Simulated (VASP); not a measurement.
## PbO2 (Plattnerite): accuracy against cost in the speed settings and PAW data sets

Aim: find what the speed settings and PAW data sets change for PbO2 (Plattnerite), and what they cost. The series runs use PBE. The speed settings tried: KPAR = 1, NCORE = 1; KPAR = 1, NCORE = 2; KPAR = 1, NCORE = 8; KPAR = 2, NCORE = 1; KPAR = 2, NCORE = 4; KPAR = 8, NCORE = 1; LREAL = Auto; NSIM = 1; NSIM = 8; ALGO = Fast; ISYM = 0; PREC = Normal; LPLANE = .FALSE.. The PAW data sets tried: minimal 64: Pb O; recommended 64: Pb_d O; recommended 54: Pb_d O; gw 64: Pb_d_GW O_GW; hard 64: Pb_d O_h; soft 64: Pb_d O_s. The start is a cell from a database of measured crystal structures.

Program: VASP 6.6.1. Level of theory: PBE; plane waves and PAW (Pb_d, O), in the first sound run; inputs show where later runs differ. Results are calculated unless marked as measured.

### 1. Set-up

Symmetry: P4_2/mnm, No. 136, tetragonal system. The conventional cell has a = 4.958 Å, b = 4.958 Å, c = 3.388 Å, α = 90.00°, β = 90.00°, γ = 90.00°. Nearest to Pb lie 6 O at 2.15 to 2.17 Å. Nearest to O lie 3 Pb at 2.15 to 2.17 Å. Farther neighbours and most contacts between anions are not listed.

### 2. Speed settings: KPAR = 1, NCORE = 1

KPAR splits the ranks over k-points and NCORE shares a band among ranks; these and NSIM or LPLANE change the time, not the physics, while LREAL, PREC, ALGO and ISYM can move both. PBE, the usual starting point, adds the gradient of the density.

Input file INCAR:

```
SYSTEM = PbO2
PREC = Accurate
ENCUT = 520
EDIFF = 1E-06
NELM = 100
ISMEAR = -1
SIGMA = 0.05
LREAL = .FALSE.
ALGO = Normal
GGA = PE
NBANDS = 32
LORBIT = 11
LWAVE = .FALSE.
LCHARG = .FALSE.
KPAR = 1
NCORE = 1
ISIF = 2
```

Input file POSCAR:

```
PbO2
1.0
    4.9577000000      0.0000000000      0.0000000000
    0.0000000000      4.9577000000      0.0000000000
    0.0000000000      0.0000000000      3.3879000000
Pb O
2 4
Direct
    0.0000000000      0.0000000000      0.0000000000
    0.5000000000      0.5000000000      0.5000000000
    0.3072000000      0.3072000000      0.0000000000
    0.1928000000      0.8072000000      0.5000000000
    0.6928000000      0.6928000000      0.0000000000
    0.8072000000      0.1928000000      0.5000000000
```

Input file KPOINTS:

```
Automatic mesh
0
Gamma
5 5 7
0 0 0
```

The projector-augmented-wave data sets are Pb_d and O (PBE family, release 64).

Command:

```console
mpirun -np 8 vasp_std
```

The program printed:

```text
[banner, memory and clock lines left out]
running    8 mpi-ranks, on    1 nodes
 distrk:  each k-point on    8 cores,    1 groups
 distr:  one band on    1 cores,    8 groups

 POSCAR found type information on POSCAR PbO
 POSCAR found :  2 types and       6 ions
|                                                                             |
|           W    W    AA    RRRRR   N    N  II  N    N   GGGG   !!!           |
|           W    W   A  A   R    R  NN   N  II  NN   N  G    G  !!!           |
|           W    W  A    A  R    R  N N  N  II  N N  N  G       !!!           |
|           W WW W  AAAAAA  RRRRR   N  N N  II  N  N N  G  GGG   !            |
|           WW  WW  A    A  R   R   N   NN  II  N   NN  G    G                |
|           W    W  A    A  R    R  N    N  II  N    N   GGGG   !!!           |
|                                                                             |
|     For optimal performance we recommend to set                             |
|       NCORE = 2 up to number-of-cores-per-socket                            |
|     NCORE specifies how many cores store one orbital (NPAR=cpu/NCORE).      |
|     This setting can greatly improve the performance of VASP for DFT.       |
|     The default, NCORE=1 might be grossly inefficient on modern             |
|     multi-core architectures or massively parallel machines. Do your [...]  |
|     Unfortunately you need to use the default for GW and RPA                |
|     calculations (for HF NCORE is supported but not extensively tested      |
|     yet).                                                                   |
|                                                                             |

 LDA part: xc-table for (Slater+PW92), standard interpolation
 POSCAR, INCAR and KPOINTS ok, starting setup
 FFT: planning ... GRIDC
 FFT: planning ... GRID_SOFT
 FFT: planning ... GRID
 WAVECAR not read
 entering main loop
       N       E                     dE             d eps       ncg     rms          rms(c)
DAV:   1     0.680635551124E+03    0.68064E+03   -0.26410E+04  1536   0.199E+03
DAV:   2     0.513222140388E+02   -0.62931E+03   -0.60569E+03  1704   0.537E+02
DAV:   3    -0.342690357564E+02   -0.85591E+02   -0.83894E+02  2024   0.218E+02
DAV:   4    -0.374122828052E+02   -0.31432E+01   -0.31358E+01  1840   0.466E+01
DAV:   5    -0.375400768782E+02   -0.12779E+00   -0.12777E+00  2136   0.880E+00    0.142E+01
DAV:   6    -0.316921007366E+02    0.58480E+01   -0.23401E+01  2400   0.566E+01    0.444E+00
DAV:   7    -0.317360832041E+02   -0.43982E-01   -0.17603E+00  1744   0.100E+01    0.276E+00
DAV:   8    -0.317319816773E+02    0.41015E-02   -0.44409E-01  2400   0.696E+00    0.119E+00
DAV:   9    -0.317020515226E+02    0.29930E-01   -0.11350E-01  2512   0.445E+00    0.129E-01
DAV:  10    -0.317035936457E+02   -0.15421E-02   -0.10082E-02  1736   0.581E-01    0.111E-01
DAV:  11    -0.317035923458E+02    0.12999E-05   -0.34901E-04  2416   0.185E-01    0.381E-02
DAV:  12    -0.317035834449E+02    0.89008E-05   -0.46149E-05  2384   0.603E-02    0.145E-02
DAV:  13    -0.317035792022E+02    0.42428E-05   -0.20561E-05  2136   0.598E-02    0.494E-03
DAV:  14    -0.317035799775E+02   -0.77534E-06   -0.26640E-06  1592   0.181E-02
   1 F= -.31703580E+02 E0= -.31702605E+02  d E =-.195083E-02
```

Run time: 15 s. Hardware: 8 MPI ranks of AMD EPYC 7R43, shared host; peak memory 0.75 GiB.

Lines that name or quote the potential files are left out of all logs, and their timing lines are given in words.

Parts of OUTCAR (step 2):

```text
ion  position               nearest neighbor table
   1  0.000  0.000  0.000-   3 2.15   5 2.15   4 2.17   6 2.17   4 2.17   6 2.17   2 3.89   2 3.89
                             2 3.89   2 3.89   2 3.89   2 3.89   2 3.89   2 3.89
   2  0.500  0.500  0.500-   4 2.15   6 2.15   5 2.17   3 2.17   3 2.17   5 2.17   1 3.89   1 3.89
                             1 3.89   1 3.89   1 3.89   1 3.89   1 3.89   1 3.89
   3  0.307  0.307  0.000-   1 2.15   2 2.17   2 2.17
   4  0.193  0.807  0.500-   2 2.15   1 2.17   1 2.17
   5  0.693  0.693  0.000-   1 2.15   2 2.17   2 2.17
   6  0.807  0.193  0.500-   2 2.15   1 2.17   1 2.17

  LATTYP: Found a simple tetragonal cell.
 ALAT       =     4.9577000000
 C/A-ratio  =     0.6833612361

 Subroutine GETGRP returns: Found 16 space group operations
 (whereof  8 operations were pure point group operations)

The static configuration has the point symmetry D_2h.
 The point group associated with its full space group is D_4h.

 Found     24 irreducible k-points:

   k-points           NKPTS =     24   k-points in BZ     NKDIM =     24   number of bands    NBANDS=     32

   dimension x,y,z NGX =    40 NGY =   40 NGZ =   28
   dimension x,y,z NGXF=    80 NGYF=   80 NGZF=   56

   ENCUT  =  520.0 eV  38.22 Ry    6.18 a.u.   9.22  9.22  6.30*2*pi/ulx,y,z

   NELECT =      52.0000    total number of electrons

 k-points in reciprocal lattice and weights: Automatic mesh
   0.00000000  0.00000000  0.00000000       0.006
   0.20000000  0.00000000  0.00000000       0.023
   0.40000000  0.00000000  0.00000000       0.023
   0.20000000  0.20000000  0.00000000       0.023
   0.40000000  0.20000000  0.00000000       0.046
   0.40000000  0.40000000  0.00000000       0.023
   0.00000000  0.00000000  0.14285714       0.011
   0.20000000  0.00000000  0.14285714       0.046
   0.40000000  0.00000000  0.14285714       0.046
[...]
0.40000000  0.20000000  0.42857143       0.091
   0.40000000  0.40000000  0.42857143       0.046

 average (electrostatic) potential at core
       1 -91.0852       2 -91.0852       3 -69.4143       4 -69.4143       5 -69.4143
       6 -69.4143

 E-fermi :   4.5119

 k-point     1 :       0.0000    0.0000    0.0000
  band No.  band energies     occupation
    ...
     23       3.8151      2.00000
     24       3.8364      2.00000
     25       3.8384      2.00000
     26       3.8384      2.00000
     27       4.5117      1.00221
     28       8.8445      0.00000
     29      10.3953      0.00000
     30      10.3953      0.00000
     31      14.1874      0.00000
     32      14.4978      0.00000

 k-point     2 :       0.2000    0.0000    0.0000
  band No.  band energies     occupation
    ...
     22       3.5990      2.00000
     23       3.8131      2.00000
     24       3.8273      2.00000
     25       3.8616      2.00000
     26       4.3524      1.92096
     27       4.7733      0.01068
     28       8.5276      0.00000
     29      10.5518      0.00000
     30      10.6183      0.00000
     31      14.2275      0.00000
    ...

 k-point     3 :       0.4000    0.0000    0.0000
  band No.  band energies     occupation
    ...
     22       3.3427      2.00000
     23       3.7903      2.00000
     24       3.8030      2.00000
     25       3.9754      1.99996
     26       4.1225      1.99917
     27       6.2705      0.00000
     28       7.6303      0.00000
     29      10.9115      0.00000
     30      10.9731      0.00000
     31      14.2856      0.00000
    ...

  Total        4.4148373      4.4148373      5.5323763     -0.0000000      0.0000000      0.0000000
  in kB       84.9442948     84.9442948    106.4464598     -0.0000000      0.0000000      0.0000000
  external PRESSURE =      92.1116831 kB  Pullay stress =       0.0000000 kB

  energy-cutoff  :      520.00
  volume of cell :       83.27
      direct lattice vectors                 reciprocal lattice vectors
     4.957700000  0.000000000  0.000000000     0.201706436  0.000000000  0.000000000
     0.000000000  4.957700000  0.000000000     0.000000000  0.201706436  0.000000000
     0.000000000  0.000000000  3.387900000     0.000000000  0.000000000  0.295168098

 POSITION                                       TOTAL-FORCE (eV/Angst)
 -----------------------------------------------------------------------------------
      0.00000      0.00000      0.00000         0.000000      0.000000      0.000000
      2.47885      2.47885      1.69395         0.000000      0.000000      0.000000
      1.52301      1.52301      0.00000        -0.047551     -0.047551     -0.000000
      0.95584      4.00186      1.69395         0.047551     -0.047551      0.000000
      3.43469      3.43469      0.00000         0.047551      0.047551      0.000000
      4.00186      0.95584      1.69395        -0.047551      0.047551      0.000000
 -----------------------------------------------------------------------------------
    total drift:                                0.000000     -0.000000     -0.000000

  FREE ENERGIE OF THE ION-ELECTRON SYSTEM (eV)
  ---------------------------------------------------
  free  energy   TOTEN  =       -31.7035799775 eV

  energy  without entropy=      -31.7016291459  energy(sigma->0) =      -31.70260456

 total charge
# of ion       s       p       d       tot
------------------------------------------
    1        1.031   0.798  10.045  11.873
    2        1.031   0.798  10.045  11.873
    3        1.579   3.406   0.000   4.985
    4        1.579   3.406   0.000   4.985
    5        1.579   3.406   0.000   4.985
    6        1.579   3.406   0.000   4.985
--------------------------------------------------
tot          8.376  15.222  20.089  43.687

[... 3 further parts left out ...]
```

The gap is read on the k-mesh alone, so it is an upper bound where the band edges lie off the mesh. Spin-orbit coupling is off here; with elements this heavy it splits and shifts levels by tenths of an eV or more.

This step gave:

* SCF cycles: 14
* electrons: 52
* bands: 32
* irreducible k-points: 24
* symmetry operations: 16
* free energy (TOTEN): -31.70 eV
* energy at zero smearing: -31.70 eV
* Fermi energy: 4.512 eV
* pressure: 9.211 GPa
* metallic: no
* valence top at k: 0, 0, 0.1429
* conduction bottom at k: 0, 0, 0
* least direct gap at k: 0.2, 0, 0
* gap on the k-mesh: 0.1350 eV
* least direct gap on the k-mesh: 0.4209 eV

The series starts at -5.2838 eV an atom and 9.21 GPa, after 14 cycles in 15 s.

### 3. Speed settings: KPAR = 1, NCORE = 2

INCAR, as its differences from that of step 2:

```diff
@@ -15,3 +15,3 @@
 KPAR = 1
-NCORE = 1
+NCORE = 2
 ISIF = 2
```

POSCAR is that of step 2.

KPOINTS is that of step 2.

Command:

```console
mpirun -np 8 vasp_std
```

The program printed:

```text
[banner, memory and clock lines left out]
running    8 mpi-ranks, on    1 nodes
[...]
LDA part: xc-table for (Slater+PW92), standard interpolation
 POSCAR, INCAR and KPOINTS ok, starting setup
[...]
entering main loop
       N       E                     dE             d eps       ncg     rms          rms(c)
DAV:   1     0.680635551122E+03    0.68064E+03   -0.26410E+04  1536   0.199E+03
DAV:   2     0.513222140389E+02   -0.62931E+03   -0.60569E+03  1704   0.537E+02
DAV:   3    -0.342690357563E+02   -0.85591E+02   -0.83894E+02  2024   0.218E+02
DAV:   4    -0.374122828051E+02   -0.31432E+01   -0.31358E+01  1840   0.466E+01
DAV:   5    -0.375400768780E+02   -0.12779E+00   -0.12777E+00  2136   0.880E+00    0.142E+01
[... 1 cycle as in an earlier step ...]
DAV:   7    -0.317360832040E+02   -0.43982E-01   -0.17603E+00  1744   0.100E+01    0.276E+00
DAV:   8    -0.317319816774E+02    0.41015E-02   -0.44409E-01  2400   0.696E+00    0.119E+00
[... 2 cycles as in an earlier step ...]
DAV:  11    -0.317035923457E+02    0.13000E-05   -0.34901E-04  2416   0.185E-01    0.381E-02
DAV:  12    -0.317035834448E+02    0.89009E-05   -0.46149E-05  2384   0.603E-02    0.145E-02
DAV:  13    -0.317035792023E+02    0.42425E-05   -0.20561E-05  2136   0.598E-02    0.494E-03
DAV:  14    -0.317035799772E+02   -0.77488E-06   -0.26640E-06  1592   0.181E-02
   1 F= -.31703580E+02 E0= -.31702605E+02  d E =-.195083E-02
```

Wall time 12 s (8 MPI ranks); peak memory 0.75 GiB.

From OUTCAR (step 3):

```text
  Total        4.4148373      4.4148373      5.5323763     -0.0000000      0.0000000      0.0000000
  in kB       84.9442958     84.9442958    106.4464613     -0.0000000      0.0000000      0.0000000
  external PRESSURE =      92.1116843 kB  Pullay stress =       0.0000000 kB

 POSITION                                       TOTAL-FORCE (eV/Angst)
 -----------------------------------------------------------------------------------
      0.00000      0.00000      0.00000         0.000000     -0.000000     -0.000000
      2.47885      2.47885      1.69395         0.000000     -0.000000     -0.000000
      1.52301      1.52301      0.00000        -0.047551     -0.047551     -0.000000
      0.95584      4.00186      1.69395         0.047551     -0.047551     -0.000000
      3.43469      3.43469      0.00000         0.047551      0.047551      0.000000
      4.00186      0.95584      1.69395        -0.047551      0.047551      0.000000
 -----------------------------------------------------------------------------------
    total drift:                                0.000000     -0.000000     -0.000000

  FREE ENERGIE OF THE ION-ELECTRON SYSTEM (eV)
  ---------------------------------------------------
  free  energy   TOTEN  =       -31.7035799772 eV

  energy  without entropy=      -31.7016291456  energy(sigma->0) =      -31.70260456

[... 2 parts as in an earlier step ...]

[... 1 further part left out ...]
[key lines of the parts left out:]
E-fermi :   4.5119
```

Against the first of the series the energy stays within 0.01 meV an atom and the pressure within 0.01 GPa, after 14 cycles in 12 s.

### 4. Speed settings: KPAR = 1, NCORE = 8

INCAR, as its differences from that of step 3:

```diff
@@ -15,3 +15,3 @@
 KPAR = 1
-NCORE = 2
+NCORE = 8
 ISIF = 2
```

POSCAR is that of step 3.

KPOINTS is that of step 3.

Command:

```console
mpirun -np 8 vasp_std
```

The program printed:

```text
[banner, memory and clock lines left out]
running    8 mpi-ranks, on    1 nodes
[...]
[... a notice as in an earlier step ...]

 LDA part: xc-table for (Slater+PW92), standard interpolation
 POSCAR, INCAR and KPOINTS ok, starting setup
[...]
entering main loop
       N       E                     dE             d eps       ncg     rms          rms(c)
[... 2 cycles as in an earlier step ...]
DAV:   3    -0.342690357562E+02   -0.85591E+02   -0.83894E+02  2024   0.218E+02
[... 1 cycle as in an earlier step ...]
DAV:   5    -0.375400768781E+02   -0.12779E+00   -0.12777E+00  2136   0.880E+00    0.142E+01
[... 5 cycles as in an earlier step ...]
DAV:  11    -0.317035923457E+02    0.13001E-05   -0.34901E-04  2416   0.185E-01    0.381E-02
DAV:  12    -0.317035834450E+02    0.89007E-05   -0.46149E-05  2384   0.603E-02    0.145E-02
DAV:  13    -0.317035792027E+02    0.42423E-05   -0.20561E-05  2136   0.598E-02    0.494E-03
DAV:  14    -0.317035799772E+02   -0.77447E-06   -0.26639E-06  1592   0.181E-02
   1 F= -.31703580E+02 E0= -.31702605E+02  d E =-.195083E-02
```

Run time: 13 s. Hardware: 8 MPI ranks; peak memory 0.68 GiB; 81 s of CPU time.

From OUTCAR (step 4):

```text
  Total        4.4148371      4.4148371      5.5323760     -0.0000000      0.0000000      0.0000000
  in kB       84.9442905     84.9442905    106.4464547     -0.0000000      0.0000000      0.0000000
  external PRESSURE =      92.1116785 kB  Pullay stress =       0.0000000 kB

 POSITION                                       TOTAL-FORCE (eV/Angst)
 -----------------------------------------------------------------------------------
      0.00000      0.00000      0.00000         0.000000      0.000000     -0.000000
      2.47885      2.47885      1.69395         0.000000      0.000000     -0.000000
      1.52301      1.52301      0.00000        -0.047551     -0.047551      0.000000
      0.95584      4.00186      1.69395         0.047551     -0.047551     -0.000000
      3.43469      3.43469      0.00000         0.047551      0.047551     -0.000000
      4.00186      0.95584      1.69395        -0.047551      0.047551     -0.000000
 -----------------------------------------------------------------------------------
    total drift:                                0.000000     -0.000000     -0.000000

[... 4 parts as in an earlier step ...]

[... 1 further part left out ...]
[key lines of the parts left out:]
E-fermi :   4.5119
```

Against the first of the series the energy stays within 0.01 meV an atom and the pressure within 0.01 GPa, after 14 cycles in 13 s.

### 5. Speed settings: KPAR = 2, NCORE = 1

INCAR, as its differences from that of step 4:

```diff
@@ -14,4 +14,4 @@
 LCHARG = .FALSE.
-KPAR = 1
-NCORE = 8
+KPAR = 2
+NCORE = 1
 ISIF = 2
```

POSCAR is that of step 4.

KPOINTS is that of step 4.

Command:

```console
mpirun -np 8 vasp_std
```

The program printed:

```text
[banner, memory and clock lines left out]
running    8 mpi-ranks, on    1 nodes
[...]
[... a notice as in an earlier step ...]

 LDA part: xc-table for (Slater+PW92), standard interpolation
 POSCAR, INCAR and KPOINTS ok, starting setup
[...]
entering main loop
       N       E                     dE             d eps       ncg     rms          rms(c)
[... 8 cycles as in an earlier step ...]
DAV:   9    -0.317020515225E+02    0.29930E-01   -0.11350E-01  2512   0.445E+00    0.129E-01
DAV:  10    -0.317035936456E+02   -0.15421E-02   -0.10082E-02  1736   0.581E-01    0.111E-01
DAV:  11    -0.317035923457E+02    0.12999E-05   -0.34901E-04  2416   0.185E-01    0.381E-02
[... 1 cycle as in an earlier step ...]
DAV:  13    -0.317035792030E+02    0.42418E-05   -0.20561E-05  2136   0.598E-02    0.494E-03
DAV:  14    -0.317035799780E+02   -0.77496E-06   -0.26640E-06  1592   0.181E-02
   1 F= -.31703580E+02 E0= -.31702605E+02  d E =-.195083E-02
```

Wall time 15 s (8 MPI ranks); peak memory 0.99 GiB; 89 s of CPU time.

OUTCAR, selected parts (step 5):

```text
  Total        4.4148376      4.4148376      5.5323767      0.0000000      0.0000000      0.0000000
  in kB       84.9443013     84.9443013    106.4464678      0.0000000      0.0000000      0.0000000
  external PRESSURE =      92.1116901 kB  Pullay stress =       0.0000000 kB

  FREE ENERGIE OF THE ION-ELECTRON SYSTEM (eV)
  ---------------------------------------------------
  free  energy   TOTEN  =       -31.7035799780 eV

  energy  without entropy=      -31.7016291464  energy(sigma->0) =      -31.70260456

[... 3 parts as in an earlier step ...]

[... 1 further part left out ...]
[key lines of the parts left out:]
E-fermi :   4.5119
```

Against the first of the series the energy stays within 0.01 meV an atom and the pressure within 0.01 GPa, after 14 cycles in 15 s.

### Rerun: a gap that belongs to the k points

The gap of the single point in step 2 is read on a 5×5×7 mesh. That only samples the bands. Where the band edges lie between the points the gap comes out too wide, and bands that touch or cross can seem to have a gap. VASP doesn't warn of that.

Below, "first run" is the single point in step 2. The reruns are single points on the cell at which that run ended, with a narrow smearing, on meshes that are multiples of six and so hold the zone's halves and thirds. Changes from the first run's INCAR to the rerun's:

```diff
-ISMEAR = -1
+ISMEAR = 0
-SIGMA = 0.05
+SIGMA = 0.01
```

The rerun's KPOINTS:

```
Automatic mesh
0
Gamma
12 12 18
0 0 0
```

Started by `mpirun -np 8 vasp_std`, the last run ends with:

```text
DAV:  12    -0.317003394994E+02    0.93432E-05   -0.52228E-05 27136   0.600E-02    0.158E-02
DAV:  13    -0.317003349056E+02    0.45938E-05   -0.25352E-05 25304   0.644E-02    0.604E-03
DAV:  14    -0.317003355037E+02   -0.59812E-06   -0.24446E-06 16872   0.183E-02
   1 F= -.31700336E+02 E0= -.31700325E+02  d E =-.206416E-04
```

The runs side by side ("none" means an overlap, or a gap under 0.02 eV):

| run | k mesh | gap (eV) | wall time |
| --- | --- | --- | --- |
| first run | 5×5×7 | 0.135 | 15 s on 8 ranks |
| the same again | 5×5×7 | 0.135 | 18 s on 8 ranks |
| test | 12×12×12 | 0.025 | 69 s on 8 ranks |
| rerun | 12×12×18 | none | 83 s on 8 ranks |

The first run was on 8 MPI ranks of AMD EPYC 7R43 (Zen 3), shared host. The later ones used another build of VASP 6.6.1, on AMD EPYC (Zen 3 and Zen 4) in virtual machines on shared hosts, so their times compare only roughly.

The gap of 0.135 eV came from the sampling. With PBE, this cell of PbO2 has none above 0.02 eV: its bands overlap, touch or nearly touch, so at this level it is a metal or semimetal for practical purposes. Whether the real material has a gap is another question, since such functionals tend to underestimate gaps. Where the text above gives it a gap or calls it not metallic, that holds for the sampled points alone. Any other gap in this study is an upper bound in the same way, and wasn't redone in this section.

(Continued in part 2 of 4.)

[Lines on the potential files, build, host, timing and source positions are cut from VASP's logs without a mark.]

[Logs are printed without paths, hosts, clocks, repeated set-up lines and the standing remarks that a program may print on its own settings, such as how far it seeks lower states.]

[Hosts, paths, dates, database ids (printed as entryN), source tags and the programs' standing remarks are cut or masked in the printed files.]

[In band tables of VASP the shares of atoms and orbitals are scaled to a sum of 1 inside the atoms' spheres.]
